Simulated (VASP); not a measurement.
# Mg3Si4H2O12 (Talc) with PBEsol: from relaxation to properties, part 6 of 7

Aim: relax Mg3Si4H2O12 (Talc), then compute properties on the relaxed cell. The start is a cell from a database of measured crystal structures.

VASP 6.6.1; PBEsol; plane waves and PAW (Mg, Si, H, O).

So far, gap on the k-mesh (eV): step 2 (full relaxation (PBEsol)) 5.22; step 3 (second relaxation) 5.23; step 4 (density, ELF and potential (PBEsol)) 5.23; step 6 (density of states (PBEsol)) 5.23.

### Step 7. Dielectric tensor and Born charges (PBEsol)

The response to a static field gives the electronic dielectric tensor and the Born charges. It needs tightly converged orbitals, hence the small EDIFF.

File INCAR:

```
SYSTEM = Mg3Si4H2O12
PREC = Accurate
ENCUT = 520
EDIFF = 1E-08
NELM = 100
ISMEAR = 0
SIGMA = 0.01
LREAL = Auto
ALGO = Fast
GGA = PS
NBANDS = 69
LORBIT = 11
LWAVE = .FALSE.
LCHARG = .FALSE.
KPAR = 8
LEPSILON = .TRUE.
```

File POSCAR:

```
Mg3Si4H2O12
1.0
    5.3062335910      0.0013240405     -0.0001091413
    2.6470423934      4.5986763247     -0.0015736300
    1.4318331714      0.0756363837      9.5094615427
Mg Si H O
3 4 2 12
Direct
    0.0000000000      0.0000000000      0.0000000000
    0.3327420992      0.3336679293      0.0000812906
    0.6672579008      0.6663320707      0.9999187094
    0.2588204334      0.9949050573      0.2864523463
    0.7411795666      0.0050949427      0.7135476537
    0.5917058925      0.3284551229      0.2865506526
    0.4082941075      0.6715448771      0.7134493474
    0.9434739278      0.6652340162      0.2123475983
    0.0565260722      0.3347659838      0.7876524017
    0.6360072144      0.3314487828      0.1148851598
    0.3639927856      0.6685512172      0.8851148402
    0.9712554959      0.6652151427      0.1100001432
    0.0287445041      0.3347848573      0.8899998568
    0.3041166327      0.9974337901      0.1148362639
    0.6958833673      0.0025662099      0.8851637361
    0.9101067275      0.1379290169      0.3444879478
    0.0898932725      0.8620709831      0.6555120522
    0.3873804087      0.1831632470      0.3453335116
    0.6126195913      0.8168367530      0.6546664884
    0.4327805601      0.6607877724      0.3450296409
    0.5672194399      0.3392122276      0.6549703591
```

File KPOINTS:

```
Automatic mesh
0
Gamma
7 7 4
0 0 0
```

Potentials, in the order of the species: Mg, Si, H and O (PBE family, release 64).

Run with:

```sh
$ mpirun -np 8 vasp_std
```

Log:

```text
[banner, memory and clock lines left out]
running    8 mpi-ranks, on    1 nodes
 distrk:  each k-point on    1 cores,    8 groups
 distr:  one band on    1 cores,    1 groups

 POSCAR found type information on POSCAR MgSiH O
 POSCAR found :  4 types and      21 ions
 [... a notice as in an earlier step ...]

 [... a notice as in an earlier step ...]

 LDA part: xc-table for (Slater+PW92), standard interpolation
 POSCAR, INCAR and KPOINTS ok, starting setup
 FFT: planning ... GRIDC
 FFT: planning ... GRID_SOFT
 FFT: planning ... GRID
 WAVECAR not read
 entering main loop
       N       E                     dE             d eps       ncg     rms          rms(c)
DAV:   1     0.521579393648E+03    0.52158E+03   -0.49415E+04 14086   0.128E+03
DAV:   2    -0.130149855271E+03   -0.65173E+03   -0.63095E+03 16784   0.294E+02
DAV:   3    -0.169658794046E+03   -0.39509E+02   -0.39274E+02 17092   0.747E+01
[... 14 lines left out ...]
RMM:  18    -0.152605297908E+03    0.71185E-07   -0.49410E-07 18049   0.219E-03    0.144E-03
RMM:  19    -0.152605297894E+03    0.14655E-07   -0.15632E-07 17627   0.142E-03    0.373E-04
RMM:  20    -0.152605297903E+03   -0.90167E-08   -0.31203E-08 14169   0.643E-04
   1 F= -.15260530E+03 E0= -.15260530E+03  d E =-.693859E-40
|                                                                             |
|           W    W    AA    RRRRR   N    N  II  N    N   GGGG   !!!           |
|           W    W   A  A   R    R  NN   N  II  NN   N  G    G  !!!           |
|           W    W  A    A  R    R  N N  N  II  N N  N  G       !!!           |
|           W WW W  AAAAAA  RRRRR   N  N N  II  N  N N  G  GGG   !            |
|           WW  WW  A    A  R   R   N   NN  II  N   NN  G    G                |
|           W    W  A    A  R    R  N    N  II  N    N   GGGG   !!!           |
|                                                                             |
|     Linear response in principle supports LREAL = Auto (or                  |
|     LREAL=.TRUE.). However, in some cases we have found that the            |
|     real-space projection is not sufficiently accurate.                     |
|     I strongly recommend that you switch it off by setting                  |
|     LREAL=.FALSE.                                                           |
|                                                                             |

 Linear response reoptimize wavefunctions to high precision
DAV:   1    -0.152605297909E+03   -0.60809E-08   -0.12523E-08 12128   0.376E-04
DAV:   2    -0.152605297909E+03   -0.12824E-09   -0.11164E-09 11530   0.124E-04
DAV:   3    -0.152605297909E+03    0.17280E-10   -0.21395E-10 11235   0.512E-05
 Linear response G [H, r] |phi>, progress :
  Direction:   1
       N       E                     dE             d eps       ncg     rms
RMM:   1    -0.362920340677E+03   -0.36292E+03    0.37287E+02 31007   0.910E+01
RMM:   2    -0.345683348594E+03    0.17237E+02   -0.17173E+01 23642   0.159E+01
RMM:   3    -0.345802742078E+03   -0.11939E+00   -0.24824E-01 24700   0.173E+00
RMM:   4    -0.345806663972E+03   -0.39219E-02   -0.66106E-03 25771   0.261E-01
RMM:   5    -0.345806764814E+03   -0.10084E-03   -0.34192E-04 26129   0.467E-02
RMM:   6    -0.345806771045E+03   -0.62306E-05   -0.17128E-04 26339   0.158E-02
RMM:   7    -0.345806771709E+03   -0.66409E-06   -0.17074E-04 26463   0.123E-02
RMM:   8    -0.345806771438E+03    0.27077E-06   -0.17155E-04 26559   0.120E-02
RMM:   9    -0.345806771469E+03   -0.31428E-07   -0.24298E-04 26599   0.120E-02
RMM:  10    -0.345806771661E+03   -0.19201E-06   -0.23014E-04 26675   0.120E-02
 Linear response G [H, r] |phi>, progress :
  Direction:   2
       N       E                     dE             d eps       ncg     rms
RMM:   1    -0.361887785463E+03   -0.36189E+03    0.38164E+02 30839   0.911E+01
RMM:   2    -0.345681526707E+03    0.16206E+02   -0.17429E+01 23618   0.160E+01
RMM:   3    -0.345798684932E+03   -0.11716E+00   -0.24950E-01 24719   0.174E+00
RMM:   4    -0.345802600224E+03   -0.39153E-02   -0.61825E-03 25754   0.259E-01
RMM:   5    -0.345802716165E+03   -0.11594E-03   -0.21178E-04 26118   0.467E-02
RMM:   6    -0.345802723331E+03   -0.71657E-05   -0.46113E-05 26359   0.157E-02
RMM:   7    -0.345802723907E+03   -0.57633E-06   -0.44603E-05 26481   0.123E-02
RMM:   8    -0.345802723516E+03    0.39150E-06   -0.40570E-05 26579   0.120E-02
RMM:   9    -0.345802723598E+03   -0.82416E-07   -0.37168E-05 26601   0.120E-02
RMM:  10    -0.345802723633E+03   -0.34793E-07   -0.10701E-04 26671   0.120E-02
 Linear response G [H, r] |phi>, progress :
  Direction:   3
       N       E                     dE             d eps       ncg     rms
RMM:   1    -0.370654603897E+03   -0.37065E+03    0.35852E+02 31000   0.916E+01
RMM:   2    -0.345340416400E+03    0.25314E+02   -0.22415E+01 23910   0.176E+01
RMM:   3    -0.345467734271E+03   -0.12732E+00   -0.29880E-01 24606   0.188E+00
RMM:   4    -0.345472134317E+03   -0.44000E-02   -0.83119E-03 26200   0.292E-01
RMM:   5    -0.345472236265E+03   -0.10195E-03   -0.34498E-04 26230   0.506E-02
RMM:   6    -0.345472240982E+03   -0.47171E-05   -0.13213E-04 26564   0.166E-02
RMM:   7    -0.345472241419E+03   -0.43665E-06   -0.12879E-04 26640   0.130E-02
RMM:   8    -0.345472241375E+03    0.43581E-07   -0.12813E-04 26699   0.127E-02
RMM:   9    -0.345472241322E+03    0.52757E-07   -0.12470E-04 26718   0.126E-02
[...]
Direction:   1
       N       E                     dE             d eps       ncg     rms          rms(c)
RMM:   1    -0.108570626750E+01   -0.10857E+01   -0.29164E+00 25758   0.281E+00
RMM:   2    -0.109578685146E+01   -0.10081E-01   -0.21495E-02 23999   0.454E-01
RMM:   3    -0.109600517669E+01   -0.21833E-03   -0.30799E-04 24748   0.466E-02
RMM:   4    -0.109601098849E+01   -0.58118E-05   -0.83422E-06 25657   0.724E-03
RMM:   5    -0.109601115097E+01   -0.16249E-06   -0.64525E-07 25805   0.155E-03
RMM:   6    -0.109601115946E+01   -0.84848E-08   -0.34575E-07 25509   0.746E-04
RMM:   7    -0.109601116008E+01   -0.61734E-09   -0.33627E-07 25028   0.660E-04
RMM:   8    -0.109601116011E+01   -0.31802E-10   -0.33579E-07 25118   0.652E-04
RMM:   9    -0.109601116008E+01    0.26835E-10   -0.33521E-07 25268   0.651E-04
RMM:  10    -0.109601116007E+01    0.15505E-10   -0.33321E-07 25331   0.651E-04
 change of polarisation eV/A/(eV/A) component  1 :     2.192     0.000     0.001
 dielectric tensor                  component  1 :     2.710     0.000     0.000
 Linear response to external field (no local field effect), progress :
  Direction:   2
       N       E                     dE             d eps       ncg     rms          rms(c)
RMM:   1    -0.108587916577E+01   -0.10859E+01   -0.29178E+00 25738   0.281E+00
RMM:   2    -0.109579119291E+01   -0.99120E-02   -0.21518E-02 23941   0.453E-01
RMM:   3    -0.109600928244E+01   -0.21809E-03   -0.30831E-04 24725   0.464E-02
RMM:   4    -0.109601515505E+01   -0.58726E-05   -0.84008E-06 25621   0.721E-03
RMM:   5    -0.109601532036E+01   -0.16532E-06   -0.64631E-07 25791   0.156E-03
RMM:   6    -0.109601532903E+01   -0.86623E-08   -0.33888E-07 25513   0.756E-04
RMM:   7    -0.109601532963E+01   -0.60808E-09   -0.32893E-07 25060   0.669E-04
RMM:   8    -0.109601532967E+01   -0.34491E-10   -0.32841E-07 25167   0.662E-04
RMM:   9    -0.109601532965E+01    0.17074E-10   -0.32763E-07 25303   0.661E-04
RMM:  10    -0.109601532964E+01    0.12259E-10   -0.32305E-07 25371   0.660E-04
 change of polarisation eV/A/(eV/A) component  2 :     0.000     2.192    -0.001
 dielectric tensor                  component  2 :     0.000     2.710    -0.001
 Linear response to external field (no local field effect), progress :
  Direction:   3
       N       E                     dE             d eps       ncg     rms          rms(c)
RMM:   1    -0.108394402774E+01   -0.10839E+01   -0.28139E+00 26113   0.291E+00
RMM:   2    -0.108717109608E+01   -0.32271E-02   -0.22557E-02 24019   0.462E-01
RMM:   3    -0.108735840387E+01   -0.18731E-03   -0.30478E-04 24800   0.470E-02
RMM:   4    -0.108736389855E+01   -0.54947E-05   -0.93016E-06 25553   0.758E-03
RMM:   5    -0.108736407666E+01   -0.17811E-06   -0.70056E-07 25801   0.168E-03
RMM:   6    -0.108736408499E+01   -0.83304E-08   -0.36700E-07 25631   0.802E-04
RMM:   7    -0.108736408571E+01   -0.71677E-09   -0.35582E-07 25266   0.708E-04
RMM:   8    -0.108736408570E+01    0.44043E-11   -0.35505E-07 25412   0.699E-04
RMM:   9    -0.108736408568E+01    0.27727E-10   -0.35259E-07 25521   0.698E-04
RMM:  10    -0.108736408566E+01    0.16624E-10   -0.35707E-07 25519   0.698E-04
 change of polarisation eV/A/(eV/A) component  3 :     0.001    -0.001     2.175
 dielectric tensor                  component  3 :     0.000    -0.001     2.696
 Linear response to external field, progress :
  Direction:   1
       N       E                     dE             d eps       ncg     rms          rms(c)
RMM:   1    -0.108570626750E+01   -0.10857E+01   -0.29164E+00 25758   0.281E+00
RMM:   2    -0.109578685146E+01   -0.10081E-01   -0.21495E-02 23998   0.454E-01    0.171E+00
RMM:   3    -0.106748281472E+01    0.28304E-01   -0.25240E-02 23538   0.552E-01    0.101E+00
RMM:   4    -0.111264754951E+01   -0.45165E-01   -0.38009E-02 24470   0.692E-01    0.132E-01
RMM:   5    -0.111997146116E+01   -0.73239E-02   -0.55385E-04 25256   0.936E-02    0.657E-02
RMM:   6    -0.112395345832E+01   -0.39820E-02   -0.19053E-04 24412   0.512E-02    0.125E-02
RMM:   7    -0.112482340575E+01   -0.86995E-03   -0.14761E-05 25662   0.137E-02    0.535E-03
RMM:   8    -0.112520539025E+01   -0.38198E-03   -0.27848E-06 24808   0.540E-03    0.108E-03
RMM:   9    -0.112520292292E+01    0.24673E-05   -0.42966E-07 25607   0.152E-03    0.476E-04
RMM:  10    -0.112520141017E+01    0.15127E-05   -0.12873E-07 25355   0.106E-03    0.982E-05
RMM:  11    -0.112519938116E+01    0.20290E-05   -0.16664E-07 26043   0.654E-04    0.526E-05
RMM:  12    -0.112519852132E+01    0.85983E-06   -0.13126E-07 25746   0.622E-04    0.130E-05
RMM:  13    -0.112519840033E+01    0.12099E-06   -0.11153E-07 25625   0.616E-04    0.641E-06
 change of polarisation eV/A/(eV/A) component  1 :     2.079    -0.000     0.002
 dielectric tensor                  component  1 :     2.621    -0.000     0.001
 Linear response to external field, progress :
  Direction:   2
       N       E                     dE             d eps       ncg     rms          rms(c)
RMM:   1    -0.108587916577E+01   -0.10859E+01   -0.29178E+00 25738   0.281E+00
RMM:   2    -0.109579119289E+01   -0.99120E-02   -0.21518E-02 23941   0.453E-01    0.171E+00
RMM:   3    -0.106793668399E+01    0.27855E-01   -0.25056E-02 23560   0.549E-01    0.101E+00
RMM:   4    -0.111323534279E+01   -0.45299E-01   -0.37321E-02 24474   0.689E-01    0.132E-01
RMM:   5    -0.112057957618E+01   -0.73442E-02   -0.55068E-04 25301   0.933E-02    0.662E-02
RMM:   6    -0.112455762411E+01   -0.39780E-02   -0.19206E-04 24400   0.513E-02    0.124E-02
RMM:   7    -0.112541572384E+01   -0.85810E-03   -0.13341E-05 25722   0.133E-02    0.544E-03
RMM:   8    -0.112580934000E+01   -0.39362E-03   -0.26968E-06 24799   0.534E-03    0.103E-03
RMM:   9    -0.112580901349E+01    0.32651E-06   -0.51527E-07 25643   0.152E-03    0.463E-04
RMM:  10    -0.112580903629E+01   -0.22807E-07   -0.32154E-09 25375   0.105E-03    0.107E-04
RMM:  11    -0.112580722984E+01    0.18065E-05   -0.89253E-08 26063   0.664E-04    0.575E-05
RMM:  12    -0.112580594918E+01    0.12807E-05   -0.33258E-08 25806   0.633E-04    0.181E-05
RMM:  13    -0.112580566645E+01    0.28274E-06   -0.32300E-08 25650   0.625E-04    0.695E-06
 change of polarisation eV/A/(eV/A) component  2 :    -0.000     2.080    -0.005
 dielectric tensor                  component  2 :    -0.000     2.622    -0.004
 Linear response to external field, progress :
  Direction:   3
       N       E                     dE             d eps       ncg     rms          rms(c)
RMM:   1    -0.108394402774E+01   -0.10839E+01   -0.28139E+00 26113   0.291E+00
RMM:   2    -0.108717106482E+01   -0.32270E-02   -0.22557E-02 24019   0.462E-01    0.213E+00
RMM:   3    -0.969182138852E+00    0.11799E+00   -0.24547E-01 24631   0.153E+00    0.101E+00
[... 3 lines left out ...]
RMM:   7    -0.983350630642E+00   -0.41147E-03   -0.16555E-03 25311   0.799E-02    0.363E-02
RMM:   8    -0.982333750783E+00    0.10169E-02   -0.22518E-04 25281   0.318E-02    0.159E-02
RMM:   9    -0.981794389690E+00    0.53936E-03   -0.52298E-05 25231   0.143E-02    0.540E-03
RMM:  10    -0.981463710146E+00    0.33068E-03    0.22214E-05 24776   0.550E-03    0.860E-04
RMM:  11    -0.981451347820E+00    0.12362E-04    0.29996E-05 26056   0.123E-03    0.447E-04
RMM:  12    -0.981443881956E+00    0.74659E-05    0.32304E-05 25781   0.909E-04    0.204E-04
RMM:  13    -0.981443249775E+00    0.63218E-06    0.28892E-05 26212   0.697E-04    0.617E-05
RMM:  14    -0.981448441076E+00   -0.51913E-05    0.38722E-05 25890   0.622E-04    0.196E-05
RMM:  15    -0.981453414492E+00   -0.49734E-05    0.13736E-04 26056   0.617E-04    0.140E-05
RMM:  16    -0.981451356113E+00    0.20584E-05    0.12022E-04 26180   0.614E-04    0.675E-06
 change of polarisation eV/A/(eV/A) component  3 :     0.002    -0.005     1.808
 dielectric tensor                  component  3 :     0.001    -0.004     2.410
 Born effective charges drift removed
```

Wall time 49 min (8 MPI ranks of Intel Xeon Platinum 8259CL at 2.50GHz (Skylake/Cascade Lake), shared host); peak memory 27 GiB; 6.5 h of CPU time.

OUTCAR, selected parts (step 7):

```text
   k-points           NKPTS =     99   k-points in BZ     NKDIM =     99   number of bands    NBANDS=     69

   NELECT =      96.0000    total number of electrons

  Total        0.0264626      0.0418976      0.0378843      0.0157337     -0.0086176      0.0014289
  in kB        0.1827376      0.2893242      0.2616101      0.1086493     -0.0595088      0.0098670
  external PRESSURE =       0.2445573 kB  Pullay stress =       0.0000000 kB

 POSITION                                       TOTAL-FORCE (eV/Angst)
 -----------------------------------------------------------------------------------
      0.00000      0.00000      0.00000         0.000000      0.000000      0.000000
      2.64896      1.53488      0.00021        -0.000535      0.000412     -0.000795
      6.73615      3.14076      9.50757         0.000535     -0.000412      0.000795
      4.41707      4.59726      2.72241        -0.003681      0.002248     -0.005056
      4.96804      0.07838      6.78537         0.003681     -0.002248      0.005056
      4.41946      1.53292      2.72436         0.001195     -0.001566     -0.006433
      4.96565      3.14272      6.78342        -0.001195      0.001566      0.006433
      7.07124      3.07651      2.01816         0.004423      0.000144     -0.003575
      2.31387      1.59913      7.48962        -0.004423     -0.000144      0.003575
      4.41666      1.53376      1.09191        -0.001483     -0.000173     -0.000576
      4.96845      3.14188      8.41587         0.001483      0.000173      0.000576
      7.07206      3.06872      1.04489         0.000195      0.001577      0.004756
      2.31305      1.60692      8.46289        -0.000195     -0.001577     -0.004756
      4.41839      4.59596      1.09043        -0.000119      0.001094     -0.003716
      4.96672      0.07967      8.41735         0.000119     -0.001094      0.003716
      5.68759      0.66155      3.27558        -0.002142      0.000122     -0.003439
      3.69752      4.01409      6.23220         0.002142     -0.000122      0.003439
      3.03483      0.86894      3.28361        -0.001444     -0.000297     -0.000545
      6.35028      3.80670      6.22417         0.001444      0.000297      0.000545
      4.53959      3.06542      3.27996        -0.000093     -0.001130     -0.000875
      4.84552      1.61022      6.22782         0.000093      0.001130      0.000875
 -----------------------------------------------------------------------------------
    total drift:                                0.000000      0.000000     -0.000000

 MACROSCOPIC STATIC DIELECTRIC TENSOR (including local field effects in DFT)
 ------------------------------------------------------
           2.621485    -0.000121     0.001486
          -0.000121     2.622400    -0.003689
           0.001487    -0.003689     2.409841
 ------------------------------------------------------

 PIEZOELECTRIC TENSOR (including local field effects)  for field in x, y, z        (C/m^2)
          XX          YY          ZZ          XY          YZ          ZX
  --------------------------------------------------------------------------------
  x     0.00000     0.00000     0.00000     0.00000     0.00000     0.00000
  y     0.00000     0.00000     0.00000     0.00000     0.00000     0.00000
  z     0.00000     0.00000     0.00000     0.00000     0.00000     0.00000

 BORN EFFECTIVE CHARGES (including local field effects) (in |e|, cummulative output)
 ---------------------------------------------------------------------------------
 ion    1
    1     2.02401    -0.01500     0.03191
    2    -0.01557     2.00461     0.05223
    3     0.06574     0.11268     1.80054
 ion    2
    1     2.01004     0.00661    -0.01444
    2     0.00695     2.02046    -0.03078
    3    -0.03269    -0.05616     1.79940
 ion    3
    1     2.01004     0.00661    -0.01444
    2     0.00695     2.02046    -0.03078
    3    -0.03269    -0.05616     1.79940
 ion    4
    1     3.44902     0.07028    -0.00559
    2    -0.08180     3.41933    -0.02100
    3    -0.02934    -0.04033     2.60855
 ion    5
    1     3.44902     0.07028    -0.00559
    2    -0.08180     3.41933    -0.02100
    3    -0.02934    -0.04033     2.60855
 ion    6
    1     3.41075    -0.07243     0.01313
    2     0.07920     3.44105    -0.00105
    3     0.03539     0.02311     2.63629
[...]
2     0.00143    -2.80059     0.00015
    3    -0.01977    -0.00284    -1.16555

[... 6 parts as in an earlier step ...]

[... 4 further parts left out ...]
```

Energies printed during the response cycles are not total energies of the cell.

Numbers from this step:

- bands: 69
- irreducible k-points: 99
- Fermi energy: 1.162 eV
- pressure: 0.02446 GPa

Electronic dielectric tensor with local fields:

```
2.62 0.00 0.00
0.00 2.62 0.00
0.00 0.00 2.41
```

### A check: projectors in real space

The log of the dielectric run in step 7 has this warning:

```text
 -----------------------------------------------------------------------------
|                                                                             |
|           W    W    AA    RRRRR   N    N  II  N    N   GGGG   !!!           |
|           W    W   A  A   R    R  NN   N  II  NN   N  G    G  !!!           |
|           W    W  A    A  R    R  N N  N  II  N N  N  G       !!!           |
|           W WW W  AAAAAA  RRRRR   N  N N  II  N  N N  G  GGG   !            |
|           WW  WW  A    A  R   R   N   NN  II  N   NN  G    G                |
|           W    W  A    A  R    R  N    N  II  N    N   GGGG   !!!           |
|                                                                             |
|     Linear response in principle supports LREAL = Auto (or                  |
|     LREAL=.TRUE.). However, in some cases we have found that the            |
|     real-space projection is not sufficiently accurate.                     |
|     I strongly recommend that you switch it off by setting                  |
|     LREAL=.FALSE.                                                           |
|                                                                             |
 -----------------------------------------------------------------------------
```

Projectors in real space are an approximation that saves time in large cells, and a response is more sensitive to it than an energy is.

The rerun applies the projectors in reciprocal space. Changes to INCAR:

```diff
-LREAL = Auto
+LREAL = .FALSE.
-KPAR = 8
+KPAR = 1
```

VASP rounds the bands to 80 for these ranks. The runs of the test:

| run | LREAL | gap (eV) | pressure (GPa) | ε∞ xx | ε∞ zz | wall time |
| --- | --- | --- | --- | --- | --- | --- |
| first run | Auto | 5.226 | 0.02 | 2.621 | 2.410 | 49 min |
| rerun | off | 5.226 | 0.04 | 2.621 | 2.410 | 58 min |

The first run was on 8 MPI ranks of Intel Xeon Platinum 8259CL at 2.50GHz (Skylake/Cascade Lake), shared host. The rerun used another build of VASP 6.6.1, on 16 MPI ranks of AMD EPYC (Zen 3) in a virtual machine, shared host.

The pressure goes from 0.02 to 0.04 GPa. The other numbers above are still those of the first settings.

[end of part 6 of 7]

[Lines on the potential files, build, host, timing and source positions are cut from VASP's logs without a mark.]

[Logs are printed without paths, hosts, clocks, repeated set-up lines and the standing remarks that a program may print on its own settings, such as how far it seeks lower states.]

[Hosts, paths, dates, database ids (printed as entryN), source tags and the programs' standing remarks are cut or masked in the printed files.]

[In band tables of VASP the shares of atoms and orbitals are scaled to a sum of 1 inside the atoms' spheres.]
